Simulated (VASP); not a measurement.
# GaAs (F-43m) in VASP: G0W0 quasiparticle levels with PBEsol

Aim: the G0W0 quasiparticle levels of GaAs with PBEsol.

All numbers are computed with VASP 6.6.1; they aren't measurements. Logs are shortened: lines on timing, memory, paths and dates and some standing lists are left out, and cuts for length are marked.

**What was measured.**

From “Evidence of valence band perturbations in GaAsN/GaAs(001): A combined variable-angle spectroscopic ellipsometry and modulated photoreflectance investigation”, 2008, arxiv:0805.2212, for a bulk crystal of GaAs at 300 K: band gap 1.412 ± 0.01 eV (direct).

The results are compared with them further down.

## (1) The structure

The structure is cubic, space group F-43m (No. 216). The conventional cell has a = 5.654 Å, b = 5.654 Å, c = 5.654 Å, α = 90.00°, β = 90.00°, γ = 90.00°. Ga (site symmetry -43m) has 4 As at 2.45 Å as nearest neighbours. As (site symmetry -43m) is surrounded by 4 Ga at 2.45 Å.

## (2) G0W0 quasiparticle levels, PBEsol

POSCAR

```
GaAs
1.0
    0.0000000000      2.8268500000      2.8268500000
    2.8268500000      0.0000000000      2.8268500000
    2.8268500000      2.8268500000      0.0000000000
Ga As
1 1
Direct
    0.0000000000      0.0000000000      0.0000000000
    0.2500000000      0.2500000000      0.2500000000
```

INCAR.step1

```
ALGO = Fast
EDIFF = 1E-8
ENCUT = 450
GGA = PS
ISMEAR = 0
KPAR = 8
LASPH = T
LCHARG = F
LREAL = F
LWAVE = T
NELM = 80
PREC = Accurate
SIGMA = 0.01
```

INCAR.step2

```
ALGO = Exact
EDIFF = 1E-8
ENCUT = 450
GGA = PS
ISMEAR = 0
ISTART = 1
KPAR = 8
LASPH = T
LCHARG = F
LOPTICS = T
LREAL = F
LWAVE = T
NBANDS = 229
NELM = 1
PREC = Accurate
SIGMA = 0.01
```

INCAR.step3

```
ALGO = EVGW0
EDIFF = 1E-8
ENCUT = 450
ENCUTGW = 230
GGA = PS
ISMEAR = 0
ISTART = 1
KPAR = 8
LASPH = T
LCHARG = F
LREAL = F
LWAVE = F
NBANDS = 229
NBANDSGW = 17
NELMGW = 1
NOMEGA = 50
PREC = Accurate
PRECFOCK = Fast
SIGMA = 0.01
```

KPOINTS

```
k-points
0
Gamma
  5 5 5
```

Potentials or basis: VASP PAW PBE potentials, release 64 (Ga_d_GW, As_GW).

The run is started by

```
$ cat potpaw_PBE.64/Ga_d_GW/POTCAR potpaw_PBE.64/As_GW/POTCAR > POTCAR
$ cp INCAR.step1 INCAR
$ mpirun -np 8 vasp_std > vasp.out
$ cp INCAR.step2 INCAR
$ mpirun -np 8 vasp_std > vasp.out
$ cp INCAR.step3 INCAR
$ mpirun -np 8 vasp_std > vasp.out
```

OUTCAR:

```text
EDIFF = 1E-8
   ENCUT = 450
   ENCUTGW = 230
   GGA = PS
   ISMEAR = 0
   ISTART = 1
   LASPH = T
   LREAL = F
   NELMGW = 1
   PREC = Accurate
   PRECFOCK = Fast

 ion  position               nearest neighbor table
   1  0.000  0.000  0.000-   2 2.45   2 2.45   2 2.45   2 2.45
   2  0.250  0.250  0.250-   1 2.45   1 2.45   1 2.45   1 2.45

  LATTYP: Found a face centered cubic cell.
 ALAT       =     5.6537000000

  Lattice vectors:

 A1 = (   0.0000000000,   2.8268500000,   2.8268500000)
 A2 = (   2.8268500000,   0.0000000000,   2.8268500000)
 A3 = (   2.8268500000,   2.8268500000,   0.0000000000)

Analysis of symmetry for initial positions (statically):
=====================================================================
 Subroutine PRICEL returns:
 Original cell was already a primitive cell.

 Routine SETGRP: Setting up the symmetry group for a
 face centered cubic supercell.

 Subroutine GETGRP returns: Found 24 space group operations
 (whereof 24 operations were pure point group operations)
 out of a pool of 48 trial point group operations.

The static configuration has the point symmetry T_d .

Analysis of symmetry for dynamics (positions and initial velocities):
=====================================================================
 Subroutine PRICEL returns:
 Original cell was already a primitive cell.

 Routine SETGRP: Setting up the symmetry group for a
 face centered cubic supercell.

 Subroutine GETGRP returns: Found 24 space group operations
 (whereof 24 operations were pure point group operations)
 out of a pool of 48 trial point group operations.

The dynamic configuration has the point symmetry T_d .

 Subroutine INISYM returns: Found 24 space group operations
 (whereof 24 operations are pure point group operations),
 and found     1 'primitive' translations

----------------------------------------------------------------------------------------

                                     Primitive cell

  volume of cell :      45.1792

  direct lattice vectors                    reciprocal lattice vectors
     0.000000000  2.826850000  2.826850000    -0.176875321  0.176875321  0.176875321
     2.826850000  0.000000000  2.826850000     0.176875321 -0.176875321  0.176875321
     2.826850000  2.826850000  0.000000000     0.176875321  0.176875321 -0.176875321

  length of vectors
     3.997769609  3.997769609  3.997769609     0.306357042  0.306357042  0.306357042

  position of ions in fractional coordinates (direct lattice)
     0.000000000  0.000000000  0.000000000
     0.250000000  0.250000000  0.250000000

  ion indices of the primitive-cell ions
   primitive index   ion index
                 1           1
                 2           2

----------------------------------------------------------------------------------------

 KPOINTS: k-points

Automatic generation of k-mesh.
 Grid dimensions read from file:
 generate k-points for:    5    5    5

 Generating k-lattice:

  Cartesian coordinates                     Fractional coordinates (reciprocal lattice)
    -0.035375064  0.035375064  0.035375064     0.200000000  0.000000000  0.000000000
     0.035375064 -0.035375064  0.035375064     0.000000000  0.200000000  0.000000000
     0.035375064  0.035375064 -0.035375064     0.000000000  0.000000000  0.200000000

  Length of vectors
     0.061271408  0.061271408  0.061271408

  Shift w.r.t. Gamma in fractional coordinates (k-lattice)
     0.000000000  0.000000000  0.000000000

 Subroutine IBZKPT returns following result:
 ===========================================

 Found     10 irreducible k-points:

 Following reciprocal coordinates:
            Coordinates               Weight
  0.000000  0.000000  0.000000      1.000000
  0.200000  0.000000  0.000000      8.000000
  0.400000  0.000000  0.000000      8.000000
  0.200000  0.200000  0.000000      6.000000
  0.400000  0.200000  0.000000     24.000000
 -0.400000  0.200000  0.000000     24.000000
 -0.200000  0.200000  0.000000     12.000000
  0.400000  0.400000  0.000000      6.000000
 -0.400000  0.400000  0.000000     12.000000
 -0.400000  0.400000  0.200000     24.000000
   k-points           NKPTS =     10   k-points in BZ     NKDIM =    125   number of bands    NBANDS=    229
   number of dos      NEDOS =    301   number of ions     NIONS =      2
   total plane-waves  NPLWV =  21952
   dimension x,y,z NGX =    28 NGY =   28 NGZ =   28
   dimension x,y,z NGXF=    56 NGYF=   56 NGZF=   56
   ions per type =               1   1
   NGX,Y,Z   is equivalent  to a cutoff of  11.64, 11.64, 11.64 a.u.
   NGXF,Y,Z  is equivalent  to a cutoff of  23.29, 23.29, 23.29 a.u.
 SYSTEM =  unknown system
   PREC   = accura    normal or accurate (medium, high low for compatibility)
   ISTART =      1    job   : 0-new  1-cont  2-samecut
   ICHARG =      0    charge: 1-file 2-atom 10-const
   ISPIN  =      1    spin polarized calculation?
   LNONCOLLINEAR =      F non collinear calculations
   LSORBIT =      F    spin-orbit coupling
   LASPH  =      T    aspherical Exc in radial PAW
   ENCUT  =  450.0 eV  33.07 Ry    5.75 a.u.   6.91  6.91  6.91*2*pi/ulx,y,z
   NELM   =     60;   NELMIN=  2; NELMDL=  0     # of ELM steps
   EDIFF  = 0.1E-07   stopping-criterion for ELM
   LREAL  =      F    real-space projection
   EDIFFG = 0.1E-06   stopping-criterion for IOM
   NSW    =      0    number of steps for IOM
   IBRION =     -1    ionic relax: 0-MD 1-quasi-New 2-CG
   NFREE  =      0    steps in history (QN), initial steepest desc. (CG)
   ISIF   =      0    stress and relaxation
   ISYM   =      3    0-nonsym 1-usesym 2-fastsym
   POTIM  = 0.5000    time-step for ionic-motion
   TEBEG  =    0.0;   TEEND  =   0.0 temperature during run
   PSTRESS=    0.0 pullay stress
   NELECT =      18.0000    total number of electrons
   NUPDOWN=      -1.0000    fix difference up-down
   EMIN   =  10.00;   EMAX   =-10.00  energy-range for DOS
   EFERMI =   0.00;   METHOD = LEGACY
   ISMEAR =     0;   SIGMA  =   0.01  broadening in eV -4-tet -1-fermi 0-gaus
   EFERMI_NEDOS =   21; number of points for ismear=-14 and -15
   IALGO  =     38    algorithm
   IMIX   =      4    mixing-type and parameters
     AMIX     =   0.40;   BMIX     =  1.00
     AMIX_MAG =   1.60;   BMIX_MAG =  1.00
  volume/ion in A,a.u.               =      22.59       152.44
  Fermi-wavevector in a.u.,A,eV,Ry     =   1.204628  2.276417 19.743799  1.451128
  Thomas-Fermi vector in A             =   2.340347
   LORBIT       =      0    0 simple, 1 ext, 2 COOP (PROOUT), +10 PAW based schemes
   GGA     = PS    functional components
   LHFCALC =     T    Hartree Fock is set to
   PRECFOCK=fast      Normal, Fast or Accurate (Low or Medium for compatibility)
   ENCUT4O =  -1.0   cutoff for four orbital integrals eV
   NKREDX  =     1    reduce k-point grid by
   NKREDY  =     1    reduce k-point grid by
   NKREDZ  =     1    reduce k-point grid by
   AEXX    =    1.0000 exact exchange contribution
   HFSCREEN=    0.0000 screening length (either q_TF or 0.3 A-1)
   HFSCREENC=   0.0000 screening length for correlation (either q_TF or 0.3 A-1)
   ENCUTFOCK=  -1.0 apply spherical cutoff to Coloumb kernel
   IVDW    =     0    specifies the selected vdW correction
   LEPSILON=     F    determine dielectric tensor
   LRPA    =     F    only Hartree local field effects (RPA)
   LRPAFORCE           =     F    calculate RPA forces
   ENCUTGW             = 230.0    cutoff for response function in eV
   ENCUTGWSOFT         = 184.0    soft cutoff for Coulomb kernel in GW response function in eV
   ENCUTLF             =  -1.0    cutoff for local field effects
   NELMGW              =     1    number of iterations in solving QP/BSE equation
   NELMHF              =     1    number of iterations in the inner HF iteration
   NKREDLFX            =     1    NKREDLFY  =   1   NKREDLFZ  =   1
 non-spin polarized calculation
 Gauss-broadening in eV      SIGMA  =   0.01
  energy-cutoff  :      450.00
  volume of cell :       45.18
 maximum number of plane-waves:       990
  NGX = 16; NGY = 16; NGZ = 16
   NGX = 13   NGY = 13   NGZ = 13
 maximum number of plane-waves:       362

 QP shifts <psi_nk| G(iteration)W_0 |psi_nk>: iteration 1
 for sc-GW calculations column KS-energies equals QP-energies in previous step
 and V_xc(KS)=  KS-energies - (<T + V_ion + V_H > + <T+V_H+V_ion>^1  + <V_x>^1)

 k-point   1 :       0.0000    0.0000    0.0000
  band No.  KS-energies  QP-energies   sigma(KS)   V_xc(KS)     V^pw_x(r,r')   Z            occupation Imag(sigma)

      1     -11.0659     -13.0890     -24.7217     -21.6750     -35.0047       0.6640       2.0000      -0.1666
      2     -11.0659     -13.0890     -24.7217     -21.6750     -35.0047       0.6640       2.0000      -0.1666
      3     -11.0659     -13.0890     -24.7217     -21.6750     -35.0047       0.6640       2.0000      -0.1666
      4     -10.9866     -13.0352     -24.8524     -21.7768     -35.1194       0.6661       2.0000      -0.1973
      5     -10.9866     -13.0352     -24.8524     -21.7768     -35.1194       0.6661       2.0000      -0.1973
      6      -9.0161      -9.4166     -11.8850     -11.2456     -18.0923       0.6263       2.0000       0.3822
[... 9 lines left out ...]
     16      13.8166      13.7883      -9.9752      -9.9372      -4.5034       0.7462       0.0000      -0.4361
     17      15.1411      15.1068      -8.0237      -7.9777      -2.2447       0.7459       0.0000      -0.4865

 k-point   2 :       0.2000    0.0000    0.0000
  band No.  KS-energies  QP-energies   sigma(KS)   V_xc(KS)     V^pw_x(r,r')   Z            occupation Imag(sigma)

      1     -11.0968     -13.0893     -24.5044     -21.5007     -34.7390       0.6634       2.0000      -0.1559
      2     -11.0578     -13.0818     -24.7384     -21.6911     -35.0245       0.6642       2.0000      -0.1674
      3     -11.0578     -13.0818     -24.7384     -21.6911     -35.0245       0.6642       2.0000      -0.1674
      4     -10.9867     -13.0326     -24.8505     -21.7763     -35.1195       0.6655       2.0000      -0.1972
      5     -10.9867     -13.0326     -24.8505     -21.7763     -35.1195       0.6655       2.0000      -0.1972
      6      -8.5583      -8.9984     -12.1935     -11.5047     -18.2674       0.6388       2.0000       0.3670
[... 9 lines left out ...]
     16      12.6284      12.6353      -8.1812      -8.1904      -2.5676       0.7472       0.0000      -0.4338
     17      14.6612      14.6616      -8.4209      -8.4213      -2.6106       0.7493       0.0000      -0.5265

 k-point   3 :       0.4000    0.0000    0.0000
  band No.  KS-energies  QP-energies   sigma(KS)   V_xc(KS)     V^pw_x(r,r')   Z            occupation Imag(sigma)

      1     -11.1396     -13.1002     -24.2790     -21.3215     -34.4652       0.6629       2.0000      -0.1427
      2     -11.0477     -13.0739     -24.7568     -21.7071     -35.0431       0.6644       2.0000      -0.1694
      3     -11.0477     -13.0739     -24.7568     -21.7071     -35.0431       0.6644       2.0000      -0.1694
      4     -10.9837     -13.0313     -24.8579     -21.7861     -35.1343       0.6666       2.0000      -0.1962
      5     -10.9837     -13.0313     -24.8579     -21.7861     -35.1343       0.6666       2.0000      -0.1962
      6      -7.5047      -7.9856     -12.7676     -12.0490     -18.5007       0.6693       2.0000       0.3227
[... 9 lines left out ...]
     16      14.2177      14.2033      -9.6746      -9.6551      -3.8769       0.7422       0.0000      -0.5205
     17      17.1658      17.3422     -10.1253     -10.3659      -3.4213       0.7330       0.0000      -0.8621

 k-point   4 :       0.2000    0.2000    0.0000
  band No.  KS-energies  QP-energies   sigma(KS)   V_xc(KS)     V^pw_x(r,r')   Z            occupation Imag(sigma)

      1     -11.1125     -13.0953     -24.4511     -21.4607     -34.6780       0.6630       2.0000      -0.1527
      2     -11.0493     -13.0767     -24.7604     -21.7090     -35.0496       0.6644       2.0000      -0.1688
      3     -11.0493     -13.0767     -24.7604     -21.7090     -35.0496       0.6644       2.0000      -0.1688
      4     -10.9943     -13.0354     -24.8240     -21.7530     -35.0865       0.6646       2.0000      -0.1948
      5     -10.9821     -13.0307     -24.8599     -21.7860     -35.1324       0.6664       2.0000      -0.1985
      6      -8.4051      -8.8511     -12.2485     -11.5568     -18.2722       0.6447       2.0000       0.3626
[... 79 lines left out ...]
      2     -11.0213     -13.0613     -24.8271     -21.7689     -35.1279       0.6671       2.0000      -0.1725
      3     -11.0213     -13.0613     -24.8271     -21.7689     -35.1279       0.6671       2.0000      -0.1725
      4     -11.0098     -13.0408     -24.7695     -21.7074     -35.0237       0.6632       2.0000      -0.1902
      5     -10.9749     -13.0241     -24.8704     -21.8007     -35.1518       0.6676       2.0000      -0.1990
      6      -6.9240      -7.3756     -12.8324     -12.1664     -18.3639       0.6781       2.0000       0.3263
[... 9 lines left out ...]
     16      17.2860      17.4381      -9.8004     -10.0072      -3.2349       0.7353       0.0000      -0.8102
     17      18.2380      18.1975     -10.2980     -10.2437      -3.8336       0.7435       0.0000      -0.8786

 k-point   9 :      -0.4000    0.4000    0.0000
  band No.  KS-energies  QP-energies   sigma(KS)   V_xc(KS)     V^pw_x(r,r')   Z            occupation Imag(sigma)

      1     -11.1700     -13.1125     -24.2209     -21.2813     -34.4043       0.6608       2.0000      -0.1388
      2     -11.0269     -13.0632     -24.8010     -21.7430     -35.0923       0.6659       2.0000      -0.1732
      3     -11.0209     -13.0593     -24.8243     -21.7700     -35.1260       0.6674       2.0000      -0.1727
      4     -11.0041     -13.0397     -24.7995     -21.7334     -35.0625       0.6639       2.0000      -0.1921
      5     -10.9779     -13.0261     -24.8625     -21.7935     -35.1418       0.6674       2.0000      -0.1982
      6      -6.4896      -6.9287     -13.1372     -12.4932     -18.5493       0.6820       2.0000       0.3152
[... 9 lines left out ...]
     16      17.5257      17.6575     -10.4154     -10.5946      -3.6151       0.7353       0.0000      -0.9202
     17      19.2880      19.2541     -10.1859     -10.1397      -3.4083       0.7348       0.0000      -0.9445

 k-point  10 :      -0.4000    0.4000    0.2000
  band No.  KS-energies  QP-energies   sigma(KS)   V_xc(KS)     V^pw_x(r,r')   Z            occupation Imag(sigma)

      1     -11.1610     -13.1049     -24.2321     -21.2933     -34.4183       0.6615       2.0000      -0.1393
      2     -11.0360     -13.0730     -24.7904     -21.7338     -35.0810       0.6664       2.0000      -0.1732
      3     -11.0250     -13.0610     -24.8055     -21.7503     -35.1014       0.6664       2.0000      -0.1719
      4     -10.9977     -13.0348     -24.8168     -21.7505     -35.0835       0.6644       2.0000      -0.1940
      5     -10.9815     -13.0264     -24.8535     -21.7855     -35.1300       0.6665       2.0000      -0.1973
      6      -6.7142      -7.1687     -13.0386     -12.3692     -18.5153       0.6790       2.0000       0.3061
[... 9 lines left out ...]
     16      17.5438      17.6376      -9.9770     -10.1044      -3.3206       0.7361       0.0000      -0.8629
     17      18.0142      18.0062      -9.1391      -9.1283      -2.7554       0.7436       0.0000      -0.7599
```

Wall time 1.7 min (8 MPI ranks of Intel Xeon Platinum 8488C (Sapphire Rapids), shared host); peak memory 0.82 GiB.

What came out:

```yaml
Band_gap_on_the_k_mesh_mean-field_level: 0.44 eV, direct
Quasiparticle_gap: 1.29 eV
Least_direct_quasiparticle_gap: 1.29 eV
```

Mean-field levels at points of the mesh, in eV from the valence-band top:
```csv
k point,band 6,band 7,band 8,band 9,band 10,band 11,band 12,band 13
"(0.00, 0.00, 0.00)",-12.75,0.00,0.00,0.00,0.44,3.68,3.68,3.68
```

Caveat: screening cutoff and mesh are small and nothing is extrapolated, so the quasiparticle values aren't converged.

## (3) Comparison with measurements

Step 2. Against the measured gap of GaAs, 1.412 eV (direct; 300 K; “Evidence of valence band perturbations in GaAsN/GaAs(001): A combined variable-angle spectroscopic ellipsometry and modulated photoreflectance investigation”, 2008, arxiv:0805.2212), the calculated 1.29 eV is off by -0.12 eV. 3 values of this kind are on record (1.412 to 1.51 eV); this one was drawn at random among those near their median, those with a stated uncertainty first. Spin-orbit coupling on As, Ga is left out. The value is that of G0W0 on PBEsol, without temperature or zero-point motion.

A closer look at the VASP input:

There is a warning in the output of the VASP run above:

```
Automatic setting of frequency mesh for GW failed. Frequency mesh
properly not suitable for determining QP energies. Consider
increasing number of kpoints.
```

The frequency grid, with NOMEGA = 50 and OMEGAMAX left to VASP, is too coarse for a Kohn–Sham gap of 0.44 eV. The warning speaks of k-points, but it appears when OMEGAMAX/NOMEGA is more than about half the Kohn–Sham gap, and a denser frequency grid ends it on the same k mesh.

The run was repeated with these lines in the INCAR, all else as before:

```
NOMEGA = 160
OMEGAMAX = 30
```

The warning no longer appears. A third run, with NOMEGA = 256, tests whether that is enough.

|  | first run | second run | third run |
| --- | --- | --- | --- |
| quasiparticle gap (eV) | 1.29 | 1.31 | 1.29 |

Here the coarse grid did little harm: the three gaps lie within 0.02 eV. That could only be known by checking. The k mesh, the bands and the response cutoff are unchanged, so this says nothing about their convergence.

All runs used VASP 6.6.1, the later ones in a build with local bug fixes that don't change this comparison. The second took 19 min on one core of an Intel Xeon Platinum 8375C, on a shared host.
